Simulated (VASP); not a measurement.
# PbSe (Fm-3m) in VASP: dielectric tensor with r2SCAN

Aim: the dielectric tensor of PbSe with r2SCAN.

Everything below comes from runs of VASP 6.6.1. Logs are shortened: lines on timing, memory, paths and dates and some standing lists are left out, and cuts for length are marked.

## Step 1: The cell of the first run

It takes space group Fm-3m (No. 225, cubic). The conventional cell has a = 6.177 Å, b = 6.177 Å, c = 6.177 Å, α = 90.00°, β = 90.00°, γ = 90.00°. Pb (site symmetry m-3m) has 6 Se at 3.09 Å within 4.1 Å. Se (site symmetry m-3m) has 6 Pb at 3.09 Å within 4.1 Å.

## Step 2: Dielectric tensor, r2SCAN

Contents of INCAR:

```
SYSTEM = PbSe
PREC = Accurate
ENCUT = 520
EDIFF = 1E-8
ISMEAR = 0
SIGMA = 0.01
LREAL = .False.
LASPH = .True.
NELM = 80
ALGO = Normal
ISIF = 2
LWAVE = .False.
LCHARG = .False.
METAGGA = R2SCAN
LMIXTAU = .True.
LCALCEPS = .True.
```

Contents of KPOINTS:

```
Automatic mesh
0
Gamma
  6 6 6
  0 0 0
```

Contents of POSCAR:

```
PbSe
1.0
    0.0000000000      3.0887022195      3.0887022195
    3.0887022195      0.0000000000      3.0887022195
    3.0887022195      3.0887022195      0.0000000000
Pb Se
1 1
Direct
    0.0000000000      0.0000000000      0.0000000000
    0.5000000000      0.5000000000      0.5000000000
```

Potentials or basis: VASP PAW PBE potentials, release 64 (Pb_d, Se).

On the command line:

```bash
$ cat potpaw_PBE.64/Pb_d/POTCAR potpaw_PBE.64/Se/POTCAR > POTCAR
$ mpirun -np 1 vasp_std > vasp.out
```

OUTCAR:

```text
SYSTEM = PbSe
   PREC = Accurate
   ENCUT = 520
   EDIFF = 1E-8
   ISMEAR = 0
   LREAL = .False.
   LASPH = .True.
   NELM = 80
   ISIF = 2
   METAGGA = R2SCAN

 ion  position               nearest neighbor table
   1  0.000  0.000  0.000-   2 3.09   2 3.09   2 3.09   2 3.09   2 3.09   2 3.09
   2  0.500  0.500  0.500-   1 3.09   1 3.09   1 3.09   1 3.09   1 3.09   1 3.09

  LATTYP: Found a face centered cubic cell.
 ALAT       =     6.1774044390

  Lattice vectors:

 A1 = (   0.0000000000,   3.0887022195,   3.0887022195)
 A2 = (   3.0887022195,   0.0000000000,   3.0887022195)
 A3 = (   3.0887022195,   3.0887022195,   0.0000000000)

Analysis of symmetry for initial positions (statically):
=====================================================================
 Subroutine PRICEL returns:
 Original cell was already a primitive cell.

 Routine SETGRP: Setting up the symmetry group for a
 face centered cubic supercell.

 Subroutine GETGRP returns: Found 48 space group operations
 (whereof 48 operations were pure point group operations)
 out of a pool of 48 trial point group operations.

The static configuration has the point symmetry O_h .

Analysis of symmetry for dynamics (positions and initial velocities):
=====================================================================
 Subroutine PRICEL returns:
 Original cell was already a primitive cell.

 Routine SETGRP: Setting up the symmetry group for a
 face centered cubic supercell.

 Subroutine GETGRP returns: Found 48 space group operations
 (whereof 48 operations were pure point group operations)
 out of a pool of 48 trial point group operations.

The dynamic configuration has the point symmetry O_h .

 Subroutine INISYM returns: Found 48 space group operations
 (whereof 48 operations are pure point group operations),
 and found     1 'primitive' translations

----------------------------------------------------------------------------------------

                                     Primitive cell

  volume of cell :      58.9329

  direct lattice vectors                    reciprocal lattice vectors
     0.000000000  3.088702220  3.088702220    -0.161880286  0.161880286  0.161880286
     3.088702220  0.000000000  3.088702220     0.161880286 -0.161880286  0.161880286
     3.088702220  3.088702220  0.000000000     0.161880286  0.161880286 -0.161880286

  length of vectors
     4.368084569  4.368084569  4.368084569     0.280384881  0.280384881  0.280384881

  position of ions in fractional coordinates (direct lattice)
     0.000000000  0.000000000  0.000000000
     0.500000000  0.500000000  0.500000000

  ion indices of the primitive-cell ions
   primitive index   ion index
                 1           1
                 2           2

----------------------------------------------------------------------------------------

 KPOINTS: Automatic mesh

Automatic generation of k-mesh.
 Grid dimensions read from file:
 generate k-points for:    6    6    6

 Generating k-lattice:

  Cartesian coordinates                     Fractional coordinates (reciprocal lattice)
    -0.026980048  0.026980048  0.026980048     0.166666667  0.000000000  0.000000000
     0.026980048 -0.026980048  0.026980048     0.000000000  0.166666667  0.000000000
     0.026980048  0.026980048 -0.026980048     0.000000000  0.000000000  0.166666667

  Length of vectors
     0.046730813  0.046730813  0.046730813

  Shift w.r.t. Gamma in fractional coordinates (k-lattice)
     0.000000000  0.000000000  0.000000000

 Subroutine IBZKPT returns following result:
 ===========================================

 Found     16 irreducible k-points:

 Following reciprocal coordinates:
            Coordinates               Weight
  0.000000  0.000000  0.000000      1.000000
  0.166667  0.000000  0.000000      8.000000
[... 27 lines left out ...]
   LNONCOLLINEAR =      F non collinear calculations
   LSORBIT =      F    spin-orbit coupling
   LASPH  =      T    aspherical Exc in radial PAW
   ENCUT  =  520.0 eV  38.22 Ry    6.18 a.u.   8.12  8.12  8.12*2*pi/ulx,y,z
   NELM   =     80;   NELMIN=  2; NELMDL= -5     # of ELM steps
   EDIFF  = 0.1E-07   stopping-criterion for ELM
   LREAL  =      F    real-space projection
   EDIFFG = 0.1E-06   stopping-criterion for IOM
   NSW    =      0    number of steps for IOM
   IBRION =     -1    ionic relax: 0-MD 1-quasi-New 2-CG
   NFREE  =      0    steps in history (QN), initial steepest desc. (CG)
   ISIF   =      2    stress and relaxation
   ISYM   =      2    0-nonsym 1-usesym 2-fastsym
   POTIM  = 0.5000    time-step for ionic-motion
   TEBEG  =    0.0;   TEEND  =   0.0 temperature during run
   PSTRESS=    0.0 pullay stress
   NELECT =      20.0000    total number of electrons
   NUPDOWN=      -1.0000    fix difference up-down
   EMIN   =  10.00;   EMAX   =-10.00  energy-range for DOS
   EFERMI =   0.00;   METHOD = LEGACY
   ISMEAR =     0;   SIGMA  =   0.01  broadening in eV -4-tet -1-fermi 0-gaus
   EFERMI_NEDOS =   21; number of points for ismear=-14 and -15
   IALGO  =     38    algorithm
   IMIX   =      4    mixing-type and parameters
     AMIX     =   0.40;   BMIX     =  1.00
     AMIX_MAG =   1.60;   BMIX_MAG =  1.00
  volume/ion in A,a.u.               =      29.47       198.85
  Fermi-wavevector in a.u.,A,eV,Ry     =   1.141911  2.157898 17.741452  1.303960
  Thomas-Fermi vector in A             =   2.278610
   LORBIT       =      0    0 simple, 1 ext, 2 COOP (PROOUT), +10 PAW based schemes
   METAGGA = R2SCAN    functional components
   LHFCALC =     F    Hartree Fock is set to
   AEXX    =    0.0000 exact exchange contribution
   IVDW    =     0    specifies the selected vdW correction
   LEPSILON=     F    determine dielectric tensor
   LRPA    =     F    only Hartree local field effects (RPA)
   LRPA       =     F
 non-spin polarized calculation
 Gauss-broadening in eV      SIGMA  =   0.01
  energy-cutoff  :      520.00
  volume of cell :       58.93
 maximum number of plane-waves:      1600
   NGX = 17   NGY = 17   NGZ = 17

 Total electronic dipole moment: p[elc]=(    -0.00000    -0.00000    -0.00000 ) |e| Angst

 Total electronic dipole moment: p[elc]=(     0.00000    -0.00000     0.00000 ) |e| Angst

 number of electron      19.9999993 magnetization

 Free energy of the ion-electron system (eV)
  ---------------------------------------------------
  ext. energy  EPLUGINS =         0.00000000
  ---------------------------------------------------
  free energy    TOTEN  =       -71.94141227 eV

  energy without entropy =      -71.94141227  energy(sigma->0) =      -71.94141227

 E-fermi :   4.6123     XC(G=0):  -9.9336

 val. band max:        4.5554137580   @ k =   0.5000   0.0000   0.0000
 cond. band min:   10000.0000000000   @ k =   0.0000   0.0000   0.0000
 fundamental gap:   9995.4445862420
 Fermi energy:         4.6123464637

 k-point     1 :       0.0000    0.0000    0.0000
  band No.  band energies     occupation
      1     -12.8453      2.00000
      2     -12.8452      2.00000
      3     -12.8452      2.00000
      4     -12.8406      2.00000
      5     -12.8406      2.00000
      6      -9.3353      2.00000
      7      -1.8233      2.00000
      8       2.6782      2.00000
      9       2.6782      2.00000
     10       2.6782      2.00000
     11   10000.0000      0.00000
     12   10000.0000      0.00000
     13   10000.0000      0.00000
     14   10000.0000      0.00000
[... 377 lines left out ...]
      1     -12.8794      2.00000
      2     -12.8480      2.00000
      3     -12.8433      2.00000
      4     -12.8270      2.00000
      5     -12.8200      2.00000
      6      -8.6444      2.00000
      7      -3.2905      2.00000
      8       2.1877      2.00000
      9       2.2348      2.00000
     10       3.2405      2.00000
     11   10000.0000      0.00000
     12   10000.0000      0.00000
     13   10000.0000      0.00000
     14   10000.0000      0.00000

 [... further k-points ...]

------------------------ aborting loop because EDIFF is reached ----------------------------------------

            Ionic dipole moment: p[ion]=(   -18.53221   -18.53221   -18.53221 ) |e| Angst

 Total electronic dipole moment: p[elc]=(     0.00043     0.00043     0.05203 ) |e| Angst

 MACROSCOPIC STATIC DIELECTRIC TENSOR (including local field effects)
 ------------------------------------------------------
          16.976185    -0.000000    -0.000000
           0.000000    16.976185    -0.000000
           0.000000     0.000000    16.976185
 ------------------------------------------------------

 PIEZOELECTRIC TENSOR (including local field effects) (e Angst)
          XX          YY          ZZ          XY          YZ          ZX
  --------------------------------------------------------------------------------
  x     0.00000     0.00000     0.00000     0.00000     0.00000     0.00000
  y     0.00000     0.00000     0.00000     0.00000     0.00000     0.00000
  z     0.00000     0.00000     0.00000     0.00000     0.00000     0.00000

 PIEZOELECTRIC TENSOR (including local field effects) (C/m^2)
          XX          YY          ZZ          XY          YZ          ZX
  --------------------------------------------------------------------------------
  x     0.00000     0.00000     0.00000     0.00000     0.00000     0.00000
  y     0.00000     0.00000     0.00000     0.00000     0.00000     0.00000
  z     0.00000     0.00000     0.00000     0.00000     0.00000     0.00000

 BORN EFFECTIVE CHARGES (including local field effects) (in |e|, cummulative output)
 ---------------------------------------------------------------------------------
 ion    1
    1     4.68607    -0.00000    -0.00000
    2     0.00000     4.68607     0.00000
    3    -0.00000    -0.00000     4.68607
 ion    2
    1    -4.68607     0.00000     0.00000
    2    -0.00000    -4.68607    -0.00000
    3     0.00000     0.00000    -4.68607

  FORCE on cell =-STRESS in cart. coord.  units (eV):
  Direction    XX          YY          ZZ          XY          YZ          ZX
  --------------------------------------------------------------------------------------
  -------------------------------------------------------------------------------------
  Total       -0.0048106     -0.0048106     -0.0048106      0.0000000      0.0000000      0.0000000
  in kB       -0.1307831     -0.1307831     -0.1307831      0.0000000      0.0000000      0.0000000
  external PRESSURE =      -0.1307831 kB  Pullay stress =       0.0000000 kB

 VOLUME and BASIS-vectors are now :
 -----------------------------------------------------------------------------
  energy-cutoff  :      520.00
  volume of cell :       58.93
      direct lattice vectors                 reciprocal lattice vectors
     0.000000000  3.088702220  3.088702220    -0.161880286  0.161880286  0.161880286
     3.088702220  0.000000000  3.088702220     0.161880286 -0.161880286  0.161880286
     3.088702220  3.088702220  0.000000000     0.161880286  0.161880286 -0.161880286

 POSITION                                       TOTAL-FORCE (eV/Angst)
 -----------------------------------------------------------------------------------
      0.00000      0.00000      0.00000        -0.000000     -0.000000     -0.000000
      3.08870      3.08870      3.08870         0.000000      0.000000      0.000000
 -----------------------------------------------------------------------------------
    total drift:                                0.000000     -0.000000     -0.000000

  FREE ENERGIE OF THE ION-ELECTRON SYSTEM (eV)
  ---------------------------------------------------
  free  energy   TOTEN  =       -71.9414122711 eV

  energy  without entropy=      -71.9414122711  energy(sigma->0) =      -71.94141227
```

Wall time 59 min (1 thread of Intel Xeon Platinum 8259CL at 2.50GHz (Skylake/Cascade Lake), shared host); peak memory 0.39 GiB.

Results:

| Property | Result |
| --- | --- |
| Band gap on the k mesh | 0.67 eV |
| Electronic dielectric tensor (diagonal) | 16.98 |
| Born charges (mean of the diagonal) | Pb +4.69; Se -4.69 e |

Electronic dielectric tensor:
```
16.98  0.00  0.00
 0.00 16.98  0.00
 0.00  0.00 16.98
```

Born effective charge tensors (e):
atom 1, Pb
```
4.69 0.00 0.00
0.00 4.69 0.00
0.00 0.00 4.69
```
atom 2, Se
```
-4.69  0.00  0.00
 0.00 -4.69  0.00
 0.00  0.00 -4.69
```

Dipole moments of the cell (e·Å, modulo the quantum; the electronic one includes what the last applied field induces): ionic -18.532, -18.532, -18.532; electronic 0.000, 0.000, 0.052

Caveat: the gap is small at this level, so the dielectric constant is sensitive to it; the PAW data sets were made with another functional, which shifts forces and pressure a little; spin-orbit coupling is left out, which moves the levels of the heavy elements. A k mesh can miss the band edges.

Where the log of VASP gives a gap of about 10000 eV, its empty bands hold a placeholder energy. The results here don't use that gap.

Refining the calculation:

The output of the VASP run above holds a warning:

```
One or more components of EFIELD_PEAD are too large for comfort. In
all probability, you are too near to the onset of Zener tunneling.
Possible SOLUTIONS:
) Choose a smaller electric field.
) Use a less dense grid of k-points.
```

The finite field is too strong for this gap and k mesh. Near the onset of Zener tunnelling the polarised state is no longer stable, and the response needn't be linear. A weaker field also needs a tight EDIFF, as the signal shrinks with it.

The run was repeated with this line in the INCAR, all else as before:

```
EFIELD_PEAD = 0.002 0.002 0.002
```

The warning no longer appears.

|  | first run | second run |
| --- | --- | --- |
| electronic dielectric constant, mean of the diagonal | 16.98 | 16.82 |
| largest Born charge in size, mean of the diagonal (e) | 4.69 | 4.75 |

With the change the largest Born charge rises by 0.06 e. The weaker field's signal is nearer the noise of the electronic convergence, so the difference is a guide to the uncertainty rather than a correction.

Both runs used VASP 6.6.1, the later one in a build with local bug fixes that don't change this comparison. The second took 47 min on one core of an Intel Xeon Platinum 8375C, on a shared host.
